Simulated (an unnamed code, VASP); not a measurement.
SiAs5: VASP beside the unnamed code

```
CELL_PARAMETERS angstrom
5.41632 0.00000 0.00000
0.00000 5.41632 0.00000
0.00000 0.00000 5.41632
ATOMIC_POSITIONS crystal
Si 0.50000 0.50000 0.50000
As 0.72744 0.72744 0.72744
As 0.27256 0.27256 0.72744
As 0.27256 0.72744 0.27256
As 0.72744 0.27256 0.27256
As 0.00000 0.00000 0.00000
```

Alike in both runs: task relaxation of cell and atoms; functional PBE; k mesh 4 × 4 × 4; occupations gaussian, width 0.1 eV; no spin polarisation.

```csv
,VASP,unnamed code
version,VASP 6.6.1,unnamed code
potentials or method,"VASP PAW PBE potentials, release 64 (Si, As)","scalar-relativistic, plane waves, PAW"
plane-wave cutoff (eV),600,420
valence electrons in the cell,29,79
```

The unnamed code gave:

| Property | Result |
| --- | --- |
| gap on the k mesh at the Fermi level, each at its own relaxed structure (eV) | none |
| relaxed volume (Å³/atom) | 28.20 |
| relaxed cell length with the largest relative difference (Å) | 5.531 |
| energy change over the relaxation (meV/atom) | -155 |

Estimate VASP's values.

gap on the k mesh at the Fermi level, each at its own relaxed structure (eV): none; relaxed volume (Å³/atom): 28.23; relaxed cell length with the largest relative difference (Å): 5.533; energy change over the relaxation (meV/atom): -159.

A gap of «none» marks a metal or a gap that the smearing closes. The two sets of potentials don't hold the same shells in valence.

How long it took:

|  | VASP | unnamed code |
| --- | --- | --- |
| wall time | not given | 31 s |
| run on | 1 core | 1 thread |
| processor | Intel Xeon 6975P-C (Granite Rapids) | Arm Neoverse V2 |
| launch command | `mpirun -np 1 vasp_std > vasp.out` | `dft run input.yaml --threads 1 --pin off --max-ram 2560MiB --backend cpu --events-out ev --progress --plain --runs-dir out` |

Each time is that of a single run on a host shared with other jobs, which can slow it. The unnamed code's time covers its whole relaxation, of 5 steps. The unnamed code was a development build. These times show the scale of the cost.

Refining the calculation:

There is a warning in the output of the VASP run above:

```
Your highest band is occupied at some k-points! Unless you are
performing a calculation for an insulator or semiconductor, without
unoccupied bands, you have included TOO FEW BANDS!! Please increase
the parameter NBANDS in file INCAR to ensure that the highest band
is unoccupied at all k-points. It is always recommended to include
a few unoccupied bands to accelerate the convergence of
molecular-dynamics runs (even for insulators or semiconductors),
since the presence of unoccupied bands improves wavefunction
prediction and helps to suppress 'band-crossings'.
```

With 18 bands the highest one wasn't always empty. A run without an empty band can't tell whether further states should be occupied, and if they should, its results are off.

The run was repeated with this line in the INCAR, all else as before:

```
NBANDS = 26
```

The warning no longer appears.

|  | first run | second run |
| --- | --- | --- |
| relaxed volume per atom (Å³) | 28.23 | 28.23 |
| relaxed length of the first cell vector (Å) | 5.533 | 5.533 |

Here the values hardly move, which could only be known by checking.

Both runs used VASP 6.6.1, the later one in a build with local bug fixes.
